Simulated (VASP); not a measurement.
# ScAlN2 (R-3m) in VASP: notebook

The runs below take ScAlN2 through G0W0 quasiparticle levels, with LDA, PBEsol.

Program: VASP 6.6.1. These are calculated values, not measurements. Logs are shortened: lines on timing, memory, paths and dates and some standing lists are left out, and cuts for length are marked.

### 1 The cell of the first run

The structure is trigonal, space group R-3m (No. 166). Conventional cell: a = 3.037 Å, b = 3.037 Å, c = 14.746 Å, α = 90.00°, β = 90.00°, γ = 120.00°. Sc (site symmetry -3m) has 6 N at 2.20 Å within 2.9 Å. Al (site symmetry -3m) has 6 N at 2.09 Å within 2.8 Å. N (site symmetry 3m) has 3 Al at 2.09 Å and 3 Sc at 2.20 Å within 2.8 Å.

### 2 G0W0 quasiparticle levels, LDA

POSCAR reads:

```
ScAlN2
1.0
    1.5184655389      0.8766864876      4.9153867985
   -1.5184655389      0.8766864876      4.9153867985
    0.0000000000     -1.7533729753      4.9153867985
Sc Al N
1 1 2
Direct
    1.0000000000      0.0000000000      0.0000000000
    0.5000000000      0.5000000000      0.5000000000
    0.2433103314      0.2433103314      0.2433103314
    0.7566896686      0.7566896686      0.7566896686
```

INCAR.step1 reads:

```
ALGO = Normal ; EDIFF = 1E-8
ENCUT = 500 ; GGA = CA
ISMEAR = 0 ; LASPH = T
LCHARG = F ; LREAL = F
LWAVE = T ; NELM = 100
PREC = Accurate ; SIGMA = 0.01
```

INCAR.step2 reads:

```
ALGO = Exact ; EDIFF = 1E-8
ENCUT = 500 ; GGA = CA
ISMEAR = 0 ; ISTART = 1
LASPH = T ; LCHARG = F
LOPTICS = T ; LREAL = F
LWAVE = T ; NBANDS = 42
NELM = 1 ; PREC = Accurate
SIGMA = 0.01
```

INCAR.step3 reads:

```
ALGO = EVGW0 ; EDIFF = 1E-8
ENCUT = 500 ; ENCUTGW = 60
GGA = CA ; ISMEAR = 0
ISTART = 1 ; LASPH = T
LCHARG = F ; LREAL = F
LWAVE = F ; NBANDS = 42
NBANDSGW = 20 ; NELMGW = 1
NOMEGA = 48 ; PREC = Accurate
PRECFOCK = Fast ; SIGMA = 0.01
```

KPOINTS reads:

```
k-points
0
Gamma
  4 4 4
```

Potentials or basis: VASP PAW LDA potentials, release 64 (Sc_sv_GW, Al_GW, N_GW).

Started as:

```
cat potpaw_LDA.64/Sc_sv_GW/POTCAR potpaw_LDA.64/Al_GW/POTCAR potpaw_LDA.64/N_GW/POTCAR > POTCAR
cp INCAR.step1 INCAR
mpirun -np 1 vasp_std > vasp.out
cp INCAR.step2 INCAR
mpirun -np 1 vasp_std > vasp.out
cp INCAR.step3 INCAR
mpirun -np 1 vasp_std > vasp.out
```

OUTCAR:

```text
EDIFF = 1E-8
   ENCUT = 500
   ENCUTGW = 60
   GGA = CA
   ISMEAR = 0
   ISTART = 1
   LASPH = T
   LREAL = F
   NELMGW = 1
   PREC = Accurate
   PRECFOCK = Fast

 ion  position               nearest neighbor table
   1  0.000  0.000  0.000-   4 2.20   4 2.20   3 2.20   3 2.20   4 2.20   3 2.20
   2  0.500  0.500  0.500-   3 2.09   3 2.09   4 2.09   4 2.09   3 2.09   4 2.09
   3  0.243  0.243  0.243-   2 2.09   2 2.09   2 2.09   1 2.20   1 2.20   1 2.20
   4  0.757  0.757  0.757-   2 2.09   2 2.09   2 2.09   1 2.20   1 2.20   1 2.20

  LATTYP: Found a trigonal (rhomboedric) cell.
 ALAT       =     5.2187492917
 COS(alpha) =     0.8306804879

  Lattice vectors:

 A1 = (   1.5184655389,   0.8766864876,   4.9153867985)
 A2 = (  -1.5184655389,   0.8766864876,   4.9153867985)
 A3 = (   0.0000000000,  -1.7533729753,   4.9153867985)

Analysis of symmetry for initial positions (statically):
=====================================================================
 Subroutine PRICEL returns:
 Original cell was already a primitive cell.

 Routine SETGRP: Setting up the symmetry group for a
 trigonal (rhombohedral) supercell.

 Subroutine GETGRP returns: Found 12 space group operations
 (whereof 12 operations were pure point group operations)
 out of a pool of 12 trial point group operations.

The static configuration has the point symmetry D_3d.

Analysis of symmetry for dynamics (positions and initial velocities):
=====================================================================
 Subroutine PRICEL returns:
 Original cell was already a primitive cell.

 Routine SETGRP: Setting up the symmetry group for a
 trigonal (rhombohedral) supercell.

 Subroutine GETGRP returns: Found 12 space group operations
 (whereof 12 operations were pure point group operations)
 out of a pool of 12 trial point group operations.

The dynamic configuration has the point symmetry D_3d.

 Subroutine INISYM returns: Found 12 space group operations
 (whereof 12 operations are pure point group operations),
 and found     1 'primitive' translations

----------------------------------------------------------------------------------------

                                     Primitive cell

  volume of cell :      39.2607

  direct lattice vectors                    reciprocal lattice vectors
[... 51 lines left out ...]
  0.250000  0.250000  0.000000      6.000000
  0.500000  0.250000  0.000000     12.000000
 -0.250000  0.250000  0.000000      6.000000
  0.500000  0.500000  0.000000      3.000000
  0.250000  0.250000  0.250000      2.000000
  0.500000  0.250000  0.250000      6.000000
 -0.250000  0.250000  0.250000      6.000000
  0.500000  0.500000  0.250000      6.000000
 -0.250000  0.500000  0.250000      6.000000
  0.500000  0.500000  0.500000      1.000000
   k-points           NKPTS =     13   k-points in BZ     NKDIM =     64   number of bands    NBANDS=     42
   number of dos      NEDOS =    301   number of ions     NIONS =      4
   total plane-waves  NPLWV =  64000
   dimension x,y,z NGX =    40 NGY =   40 NGZ =   40
   dimension x,y,z NGXF=    80 NGYF=   80 NGZF=   80
   ions per type =               1   1   2
   NGX,Y,Z   is equivalent  to a cutoff of  12.74, 12.74, 12.74 a.u.
   NGXF,Y,Z  is equivalent  to a cutoff of  25.48, 25.48, 25.48 a.u.
 SYSTEM =  unknown system
   PREC   = accura    normal or accurate (medium, high low for compatibility)
   ISTART =      1    job   : 0-new  1-cont  2-samecut
   ICHARG =      0    charge: 1-file 2-atom 10-const
   ISPIN  =      1    spin polarized calculation?
   LNONCOLLINEAR =      F non collinear calculations
   LSORBIT =      F    spin-orbit coupling
   LASPH  =      T    aspherical Exc in radial PAW
   ENCUT  =  500.0 eV  36.75 Ry    6.06 a.u.   9.51  9.51  9.51*2*pi/ulx,y,z
   NELM   =     60;   NELMIN=  2; NELMDL=  0     # of ELM steps
   EDIFF  = 0.1E-07   stopping-criterion for ELM
   LREAL  =      F    real-space projection
   EDIFFG = 0.1E-06   stopping-criterion for IOM
   NSW    =      0    number of steps for IOM
   IBRION =     -1    ionic relax: 0-MD 1-quasi-New 2-CG
   NFREE  =      0    steps in history (QN), initial steepest desc. (CG)
   ISIF   =      0    stress and relaxation
   ISYM   =      3    0-nonsym 1-usesym 2-fastsym
   POTIM  = 0.5000    time-step for ionic-motion
   TEBEG  =    0.0;   TEEND  =   0.0 temperature during run
   PSTRESS=    0.0 pullay stress
   NELECT =      24.0000    total number of electrons
   NUPDOWN=      -1.0000    fix difference up-down
   EMIN   =  10.00;   EMAX   =-10.00  energy-range for DOS
   EFERMI =   0.00;   METHOD = LEGACY
   ISMEAR =     0;   SIGMA  =   0.01  broadening in eV -4-tet -1-fermi 0-gaus
   EFERMI_NEDOS =   21; number of points for ismear=-14 and -15
   IALGO  =     38    algorithm
   IMIX   =      4    mixing-type and parameters
     AMIX     =   0.40;   BMIX     =  1.00
     AMIX_MAG =   1.60;   BMIX_MAG =  1.00
  volume/ion in A,a.u.               =       9.82        66.24
  Fermi-wavevector in a.u.,A,eV,Ry     =   1.389395  2.625577 26.264951  1.930419
  Thomas-Fermi vector in A             =   2.513430
   LORBIT       =      0    0 simple, 1 ext, 2 COOP (PROOUT), +10 PAW based schemes
   GGA     = CA    functional components
   LHFCALC =     T    Hartree Fock is set to
   PRECFOCK=fast      Normal, Fast or Accurate (Low or Medium for compatibility)
   ENCUT4O =  -1.0   cutoff for four orbital integrals eV
   NKREDX  =     1    reduce k-point grid by
   NKREDY  =     1    reduce k-point grid by
   NKREDZ  =     1    reduce k-point grid by
   AEXX    =    1.0000 exact exchange contribution
   HFSCREEN=    0.0000 screening length (either q_TF or 0.3 A-1)
   HFSCREENC=   0.0000 screening length for correlation (either q_TF or 0.3 A-1)
   ENCUTFOCK=  -1.0 apply spherical cutoff to Coloumb kernel
   IVDW    =     0    specifies the selected vdW correction
   LEPSILON=     F    determine dielectric tensor
   LRPA    =     F    only Hartree local field effects (RPA)
   LRPAFORCE           =     F    calculate RPA forces
   ENCUTGW             =  60.0    cutoff for response function in eV
   ENCUTGWSOFT         =  48.0    soft cutoff for Coulomb kernel in GW response function in eV
   ENCUTLF             =  -1.0    cutoff for local field effects
   NELMGW              =     1    number of iterations in solving QP/BSE equation
   NELMHF              =     1    number of iterations in the inner HF iteration
   NKREDLFX            =     1    NKREDLFY  =   1   NKREDLFZ  =   1
 non-spin polarized calculation
 Gauss-broadening in eV      SIGMA  =   0.01
  energy-cutoff  :      500.00
  volume of cell :       39.26
 maximum number of plane-waves:      1019
 NGX is ok and might be reduce to    40
  NGX = 24; NGY = 24; NGZ = 24
   NGX = 19   NGY = 19   NGZ = 19
 maximum number of plane-waves:        46
 NGX is ok and might be reduce to    14

 QP shifts <psi_nk| G(iteration)W_0 |psi_nk>: iteration 1
 for sc-GW calculations column KS-energies equals QP-energies in previous step
 and V_xc(KS)=  KS-energies - (<T + V_ion + V_H > + <T+V_H+V_ion>^1  + <V_x>^1)

 k-point   1 :       0.0000    0.0000    0.0000
  band No.  KS-energies  QP-energies   sigma(KS)   V_xc(KS)     V^pw_x(r,r')   Z            occupation Imag(sigma)

      1     -39.4078     -42.1693     -26.8389     -22.4309     -38.0193       0.6265       2.0000       1.3338
      2     -18.5964     -19.6933     -23.2533     -21.6731     -31.0271       0.6942       2.0000       0.9205
      3     -18.0763     -19.2432     -23.9124     -22.2514     -31.3676       0.7026       2.0000       0.7100
      4     -18.0763     -19.2432     -23.9124     -22.2514     -31.3676       0.7026       2.0000       0.7100
      5      -7.3934      -8.2197     -16.1761     -14.9962     -24.6836       0.7003       2.0000       1.6031
      6      -4.3818      -5.2500     -18.1639     -16.9561     -25.9358       0.7188       2.0000       1.0981
[... 287 lines left out ...]
      6      -5.5876      -6.4413     -17.2140     -16.0014     -25.3920       0.7040       2.0000       1.2912
[... 12 lines left out ...]
     19      15.1271      16.6827     -12.1037     -14.0904      -7.5506       0.7829       0.0000      -0.3172
     20      19.2187      20.9195     -10.8328     -13.0006      -6.0310       0.7846       0.0000      -0.4067
```

It took 9.8 min on 1 thread of Intel Xeon 6975P-C, shared host; peak memory 0.49 GiB.

Results:

- Band gap on the k mesh, mean-field level: 0.62 eV, indirect (least direct gap 2.46 eV)
- Quasiparticle gap: 1.86 eV
- Least direct quasiparticle gap: 4.00 eV

Mean-field levels at points of the mesh, in eV from the valence-band top:
```
           k point  band 8  band 9  band 10  band 11  band 12  band 13  band 14  band 15  band 16
(0.00, 0.00, 0.00)   -2.34   -2.34    -0.35    -0.35     0.00     2.94     3.12     3.12     5.11
(0.50, 0.00, 0.00)   -5.75   -4.04    -3.19    -1.80    -1.08     2.00     5.23     5.41     5.77
(0.50, 0.50, 0.00)   -5.16   -2.28    -2.28    -2.25    -1.84     0.62     4.80     5.23     6.55
(0.50, 0.50, 0.50)   -3.21   -1.96    -1.96    -0.93    -0.93     2.90     3.29     3.29     5.42
```

Caveat: the k points lie up to 0.61 Å⁻¹ apart; screening cutoff and mesh are small and nothing is extrapolated, so the quasiparticle values aren't converged.

(Part 1 of 2 ends here.)

A closer look at the VASP input:

The output of one of the VASP runs behind these results (ScAlN2, GW on LDA, 4×4×4 mesh) holds a warning:

```
Automatic setting of frequency mesh for GW failed. Frequency mesh
properly not suitable for determining QP energies. Consider
increasing number of kpoints.
```

The frequency grid, with NOMEGA = 48 and OMEGAMAX left to VASP, is too coarse for a Kohn–Sham gap of 0.62 eV. The warning speaks of k-points, but it appears when OMEGAMAX/NOMEGA is more than about half the Kohn–Sham gap, and a denser frequency grid ends it on the same k mesh.

The run was repeated with these lines in the INCAR, all else as before:

```
NOMEGA = 112
OMEGAMAX = 30
```

The warning no longer appears. A third run, with NOMEGA = 208, tests whether that is enough.

|  | first run | second run | third run |
| --- | --- | --- | --- |
| quasiparticle gap (eV) | 1.86 | 1.76 | 1.75 |
| least direct quasiparticle gap (eV) | 4.00 | 3.90 | 3.89 |

The coarse grid made the gap 0.10 eV wider than the second run's. Refining further moves it by only 0.01 eV, so about 1.75 eV is the value to keep from these settings. The k mesh, the bands and the response cutoff are unchanged, so this says nothing about their convergence.

All runs used VASP 6.6.1, the later ones in a build with local bug fixes that don't change this comparison. The second took 7.9 min on one core of an Intel Xeon Platinum 8375C, on a shared host.
